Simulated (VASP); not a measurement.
# Si3BTe2 (P4mm) in VASP: further runs

Runs on Si3BTe2. Level: PBE. Tasks: single point, relaxation of cell and atoms.

All numbers are computed with VASP 6.6.1; they aren't measurements. Logs are shortened: lines on timing, memory, paths and dates and some standing lists are left out, and cuts for length are marked.

### 1 The cell of the first run

The structure is tetragonal, space group P4mm (No. 99). The conventional cell has a = 3.132 Å, b = 3.132 Å, c = 12.668 Å, α = 90.00°, β = 90.00°, γ = 90.00°. Si (site symmetry 4mm) has 8 Si at 2.47 to 3.13 Å within 3.3 Å. Si (site symmetry 4mm) has 4 B at 2.25 Å and 1 Te at 2.63 Å within 3.0 Å. Si (site symmetry 4mm) has 8 Si at 2.47 to 3.13 Å within 3.3 Å. Within 3.0 Å of B (site symmetry 4mm) lie 1 Te at 2.25 Å and 4 Si at 2.25 Å. Within 3.5 Å of Te (site symmetry 4mm) lie 1 Si at 2.63 Å and 4 Te at 3.13 Å. Te (site symmetry 4mm) has 1 B at 2.25 Å within 3.0 Å.

The cell was generated, and may not be a known phase.

### 2 Single point, PBE

File INCAR:

```
ALGO     = Fast           # electronic algorithm
EDIFF    = 1E-6           # SCF threshold, eV
ENCUT    = 520            # plane-wave cutoff, eV
GGA      = PE             # functional
ISIF     = 2              # what is computed and relaxed
ISMEAR   = 0              # smearing method
LASPH    = True           # aspherical terms in the spheres
LCHARG   = False          # write CHGCAR
LREAL    = False          # projectors in reciprocal space
LWAVE    = False          # write WAVECAR
NBANDS   = 22             # bands
NELM     = 80             # most SCF steps
PREC     = Accurate       # precision mode
SIGMA    = 0.1            # smearing width, eV
```

File KPOINTS:

```
k-points
0
Gamma
  12 12 4
```

File POSCAR:

```
Si3BTe2
1.0
    3.1322689405      0.0000000000      0.0000000000
    0.0000000000      3.1322689405      0.0000000000
    0.0000000000      0.0000000000     12.6683338188
Si B Te
3 1 2
Direct
    0.0000000000      0.0000000000      0.7023002164
    0.0000000000      0.0000000000      0.2436684337
    0.5000000000      0.5000000000      0.7877085537
    0.5000000000      0.5000000000      0.2763570967
    0.0000000000      0.0000000000      0.0359699855
    0.5000000000      0.5000000000      0.4539957240
```

Potentials or basis: VASP PAW PBE potentials, release 64 (Si, B, Te).

Launch:

```sh
$ cat potpaw_PBE.64/Si/POTCAR potpaw_PBE.64/B/POTCAR potpaw_PBE.64/Te/POTCAR > POTCAR
$ mpirun -np 1 vasp_std > vasp.out
```

OUTCAR:

```text
EDIFF = 1E-6
   ENCUT = 520
   GGA = PE
   ISIF = 2
   ISMEAR = 0
   LASPH = True
   LREAL = False
   NELM = 80
   PREC = Accurate

 ion  position               nearest neighbor table
   1  0.000  0.000  0.702-   3 2.47   3 2.47   3 2.47   3 2.47
   2  0.000  0.000  0.244-   4 2.25   4 2.25   4 2.25   4 2.25   5 2.63
   3  0.500  0.500  0.788-   1 2.47   1 2.47   1 2.47   1 2.47
   4  0.500  0.500  0.276-   6 2.25   2 2.25   2 2.25   2 2.25   2 2.25
   5  0.000  0.000  0.036-   2 2.63
   6  0.500  0.500  0.454-   4 2.25

  LATTYP: Found a simple tetragonal cell.
 ALAT       =     3.1322689405
 C/A-ratio  =     4.0444591635

  Lattice vectors:

 A1 = (   3.1322689405,   0.0000000000,   0.0000000000)
 A2 = (   0.0000000000,   3.1322689405,   0.0000000000)
 A3 = (   0.0000000000,   0.0000000000,  12.6683338188)

Analysis of symmetry for initial positions (statically):
=====================================================================
 Subroutine PRICEL returns:
 Original cell was already a primitive cell.

 Routine SETGRP: Setting up the symmetry group for a
 simple tetragonal supercell.

 Subroutine GETGRP returns: Found  8 space group operations
 (whereof  8 operations were pure point group operations)
 out of a pool of 16 trial point group operations.

The static configuration has the point symmetry C_4v.

Analysis of symmetry for dynamics (positions and initial velocities):
=====================================================================
 Subroutine PRICEL returns:
 Original cell was already a primitive cell.

 Routine SETGRP: Setting up the symmetry group for a
 simple tetragonal supercell.

 Subroutine GETGRP returns: Found  8 space group operations
 (whereof  8 operations were pure point group operations)
 out of a pool of 16 trial point group operations.

The dynamic configuration has the point symmetry C_4v.

 Subroutine INISYM returns: Found  8 space group operations
 (whereof  8 operations are pure point group operations),
 and found     1 'primitive' translations

----------------------------------------------------------------------------------------

                                     Primitive cell

  volume of cell :     124.2904

  direct lattice vectors                    reciprocal lattice vectors
     3.132268940  0.000000000  0.000000000     0.319257388  0.000000000  0.000000000
     0.000000000  3.132268940  0.000000000     0.000000000  0.319257388  0.000000000
     0.000000000  0.000000000 12.668333819     0.000000000  0.000000000  0.078936979

  length of vectors
     3.132268940  3.132268940 12.668333819     0.319257388  0.319257388  0.078936979

  position of ions in fractional coordinates (direct lattice)
     0.000000000  0.000000000  0.702300216
     0.000000000  0.000000000  0.243668434
     0.500000000  0.500000000  0.787708554
     0.500000000  0.500000000  0.276357097
     0.000000000  0.000000000  0.035969986
     0.500000000  0.500000000  0.453995724

  ion indices of the primitive-cell ions
   primitive index   ion index
                 1           1
                 2           2
                 3           3
                 4           4
                 5           5
                 6           6

----------------------------------------------------------------------------------------

 KPOINTS: k-points

Automatic generation of k-mesh.
 Grid dimensions read from file:
 generate k-points for:   12   12    4

 Generating k-lattice:

  Cartesian coordinates                     Fractional coordinates (reciprocal lattice)
     0.026604782  0.000000000  0.000000000     0.083333333  0.000000000  0.000000000
     0.000000000  0.026604782  0.000000000     0.000000000  0.083333333  0.000000000
     0.000000000  0.000000000  0.019734245     0.000000000  0.000000000  0.250000000

  Length of vectors
     0.026604782  0.026604782  0.019734245

  Shift w.r.t. Gamma in fractional coordinates (k-lattice)
     0.000000000  0.000000000  0.000000000

 Subroutine IBZKPT returns following result:
 ===========================================

 Found     84 irreducible k-points:

 Following reciprocal coordinates:
            Coordinates               Weight
  0.000000  0.000000  0.000000      1.000000
  0.083333  0.000000  0.000000      4.000000
  0.166667  0.000000  0.000000      4.000000
  0.250000  0.000000  0.000000      4.000000
  0.333333  0.000000  0.000000      4.000000
  0.416667  0.000000  0.000000      4.000000
[... 16 lines left out ...]
  0.333333  0.333333  0.000000      4.000000
  0.416667  0.333333  0.000000      8.000000
 [... further k-points ...]
   k-points           NKPTS =     84   k-points in BZ     NKDIM =     84   number of bands    NBANDS=     22
   number of dos      NEDOS =    301   number of ions     NIONS =      6
   total plane-waves  NPLWV =  55296
   dimension x,y,z NGX =    24 NGY =   24 NGZ =   96
   dimension x,y,z NGXF=    48 NGYF=   48 NGZF=  192
   ions per type =               3   1   2
   NGX,Y,Z   is equivalent  to a cutoff of  12.74, 12.74, 12.60 a.u.
   NGXF,Y,Z  is equivalent  to a cutoff of  25.48, 25.48, 25.20 a.u.
 SYSTEM =  unknown system
   PREC   = accura    normal or accurate (medium, high low for compatibility)
   ISTART =      0    job   : 0-new  1-cont  2-samecut
   ICHARG =      2    charge: 1-file 2-atom 10-const
   ISPIN  =      1    spin polarized calculation?
   LNONCOLLINEAR =      F non collinear calculations
   LSORBIT =      F    spin-orbit coupling
   LASPH  =      T    aspherical Exc in radial PAW
   ENCUT  =  520.0 eV  38.22 Ry    6.18 a.u.   5.82  5.82 23.55*2*pi/ulx,y,z
   NELM   =     80;   NELMIN=  2; NELMDL= -5     # of ELM steps
   EDIFF  = 0.1E-05   stopping-criterion for ELM
   LREAL  =      F    real-space projection
   EDIFFG = 0.1E-04   stopping-criterion for IOM
   NSW    =      0    number of steps for IOM
   IBRION =     -1    ionic relax: 0-MD 1-quasi-New 2-CG
   NFREE  =      0    steps in history (QN), initial steepest desc. (CG)
   ISIF   =      2    stress and relaxation
   ISYM   =      2    0-nonsym 1-usesym 2-fastsym
   POTIM  = 0.5000    time-step for ionic-motion
   TEBEG  =    0.0;   TEEND  =   0.0 temperature during run
   PSTRESS=    0.0 pullay stress
   NELECT =      27.0000    total number of electrons
   NUPDOWN=      -1.0000    fix difference up-down
   EMIN   =  10.00;   EMAX   =-10.00  energy-range for DOS
   EFERMI =   0.00;   METHOD = LEGACY
   ISMEAR =     0;   SIGMA  =   0.10  broadening in eV -4-tet -1-fermi 0-gaus
   EFERMI_NEDOS =   21; number of points for ismear=-14 and -15
   IALGO  =     68    algorithm
   IMIX   =      4    mixing-type and parameters
     AMIX     =   0.40;   BMIX     =  1.00
     AMIX_MAG =   1.60;   BMIX_MAG =  1.00
  volume/ion in A,a.u.               =      20.72       139.79
  Fermi-wavevector in a.u.,A,eV,Ry     =   0.984125  1.859726 13.177267  0.968502
  Thomas-Fermi vector in A             =   2.115334
   LORBIT       =      0    0 simple, 1 ext, 2 COOP (PROOUT), +10 PAW based schemes
   GGA     = PE    functional components
   LHFCALC =     F    Hartree Fock is set to
   AEXX    =    0.0000 exact exchange contribution
   IVDW    =     0    specifies the selected vdW correction
   LEPSILON=     F    determine dielectric tensor
   LRPA    =     F    only Hartree local field effects (RPA)
 non-spin polarized calculation
 RMM-DIIS sequential band-by-band and
 Gauss-broadening in eV      SIGMA  =   0.10
  energy-cutoff  :      520.00
  volume of cell :      124.29
 maximum number of plane-waves:      3392
 NGX is ok and might be reduce to    24
   NGX = 11   NGY = 11   NGZ = 47

 number of electron      26.9999997 magnetization

 Free energy of the ion-electron system (eV)
  ---------------------------------------------------
  ext. energy  EPLUGINS =         0.00000000
  ---------------------------------------------------
  free energy    TOTEN  =       -26.03638850 eV

  energy without entropy =      -26.02105681  energy(sigma->0) =      -26.02872265

 E-fermi :   6.8867     XC(G=0):  -9.9147

 val. band max:        6.8837762096   @ k =   0.4167   0.4167   0.5000
 cond. band min:       6.8901485670   @ k =   0.5000   0.2500   0.0000
 fundamental gap:      0.0063723574
 Fermi energy:         6.8866700942

 k-point     1 :       0.0000    0.0000    0.0000
  band No.  band energies     occupation
      1      -7.0727      2.00000
      2      -6.4604      2.00000
      3      -5.3290      2.00000
      4      -3.7682      2.00000
      5       0.3126      2.00000
      6       2.5285      2.00000
[... 14 lines left out ...]
     21      11.8619      0.00000
     22      11.9287      0.00000

 k-point     2 :       0.0833    0.0000    0.0000
  band No.  band energies     occupation
      1      -6.9816      2.00000
      2      -6.3720      2.00000
      3      -5.2278      2.00000
      4      -3.6773      2.00000
      5       0.4004      2.00000
      6       2.5987      2.00000
[... 14 lines left out ...]
     21      12.1145      0.00000
     22      12.4668      0.00000

 k-point     3 :       0.1667    0.0000    0.0000
  band No.  band energies     occupation
      1      -6.7126      2.00000
      2      -6.1130      2.00000
      3      -4.9245      2.00000
      4      -3.4078      2.00000
      5       0.6500      2.00000
      6       2.7536      2.00000
[... 14 lines left out ...]
     21      12.4205      0.00000
     22      13.8644      0.00000
[... 476 lines left out ...]
 k-point    23 :       0.3333    0.3333    0.0000
  band No.  band energies     occupation
      1      -4.4170      2.00000
      2      -3.9525      2.00000
      3      -2.1216      2.00000
      4      -1.0119      2.00000
      5       1.8130      2.00000
      6       2.1027      2.00000
[... 14 lines left out ...]
     21      11.1954      0.00000
     22      12.3456      0.00000

 k-point    24 :       0.4167    0.3333    0.0000
  band No.  band energies     occupation
      1      -3.8849      2.00000
      2      -3.4927      2.00000
      3      -1.2330      2.00000
      4      -0.3822      2.00000
      5       0.9922      2.00000
      6       1.1077      2.00000
[... 14 lines left out ...]
     21      10.9339      0.00000
     22      11.1470      0.00000

 [... further k-points ...]
[... 5 lines left out ...]
  --------------------------------------------------------------------------------------
  -------------------------------------------------------------------------------------
  Total       -0.0432138     -0.0432138      0.0432003      0.0000000      0.0000000     -0.0000000
  in kB       -0.5570516     -0.5570516      0.5568779      0.0000000      0.0000000     -0.0000000
  external PRESSURE =      -0.1857418 kB  Pullay stress =       0.0000000 kB

 VOLUME and BASIS-vectors are now :
 -----------------------------------------------------------------------------
  energy-cutoff  :      520.00
  volume of cell :      124.29
      direct lattice vectors                 reciprocal lattice vectors
     3.132268940  0.000000000  0.000000000     0.319257388  0.000000000  0.000000000
     0.000000000  3.132268940  0.000000000     0.000000000  0.319257388  0.000000000
     0.000000000  0.000000000 12.668333819     0.000000000  0.000000000  0.078936979

 POSITION                                       TOTAL-FORCE (eV/Angst)
 -----------------------------------------------------------------------------------
      0.00000      0.00000      8.89697        -0.000000      0.000000      0.007385
      0.00000      0.00000      3.08687         0.000000      0.000000      0.011855
      1.56613      1.56613      9.97895        -0.000000     -0.000000     -0.006988
      1.56613      1.56613      3.50098        -0.000000      0.000000     -0.027635
      0.00000      0.00000      0.45568         0.000000      0.000000     -0.006860
      1.56613      1.56613      5.75137        -0.000000     -0.000000      0.022243
 -----------------------------------------------------------------------------------
    total drift:                               -0.000000      0.000000      0.000011

  FREE ENERGIE OF THE ION-ELECTRON SYSTEM (eV)
  ---------------------------------------------------
  free  energy   TOTEN  =       -26.0363884973 eV

  energy  without entropy=      -26.0210568096  energy(sigma->0) =      -26.02872265
```

It took 5.6 min on 1 thread of Oxide Virtual Turin-like, shared host; peak memory 0.34 GiB.

Results:

* Free energy: -26.0364 eV
* Pressure: 0.0 GPa
* Largest force: 0.028 eV/Å
* Band gap on the k mesh: zero (an odd number of electrons rules out a gap without spin polarisation)

Forces on the atoms (eV/Å):
```
Si   0.000  0.000  0.007
Si   0.000  0.000  0.012
Si   0.000  0.000 -0.007
B    0.000  0.000 -0.028
Te   0.000  0.000 -0.007
Te   0.000  0.000  0.022
```

Stress tensor (GPa, compression positive):
```
-0.06  0.00  0.00
 0.00 -0.06  0.00
 0.00  0.00  0.06
```

Levels at points of the mesh, in eV from the Fermi level:
```csv
k point,band 10,band 11,band 12,band 13,band 14,band 15,band 16,band 17
"(0.00, 0.00, 0.00)",0.56,0.56,1.34,1.91,1.91,2.23,2.59,2.59
"(0.50, 0.00, 0.00)",-3.21,-1.32,-1.25,1.47,1.99,2.50,3.21,3.76
"(0.50, 0.50, 0.00)",-4.69,-4.06,-4.06,-3.08,-3.08,-1.17,-1.12,0.73
"(0.00, 0.00, 0.50)",-0.09,0.55,0.55,1.95,1.95,2.55,2.55,2.63
"(0.50, 0.00, 0.50)",-2.88,-1.73,-1.69,1.47,2.76,3.21,3.39,3.76
"(0.50, 0.50, 0.50)",-4.69,-3.99,-3.99,-3.13,-3.13,-1.22,-1.15,0.88
```

Caveat: spin-orbit coupling is left out, which moves the levels of the heavy elements; an odd number of electrons without spin polarisation forces a metal; a magnetic or distorted state may lie lower.

(Continued in part 2 of 2.)

The gap in the log of VASP goes by the Fermi energy; the results here count the filled bands.
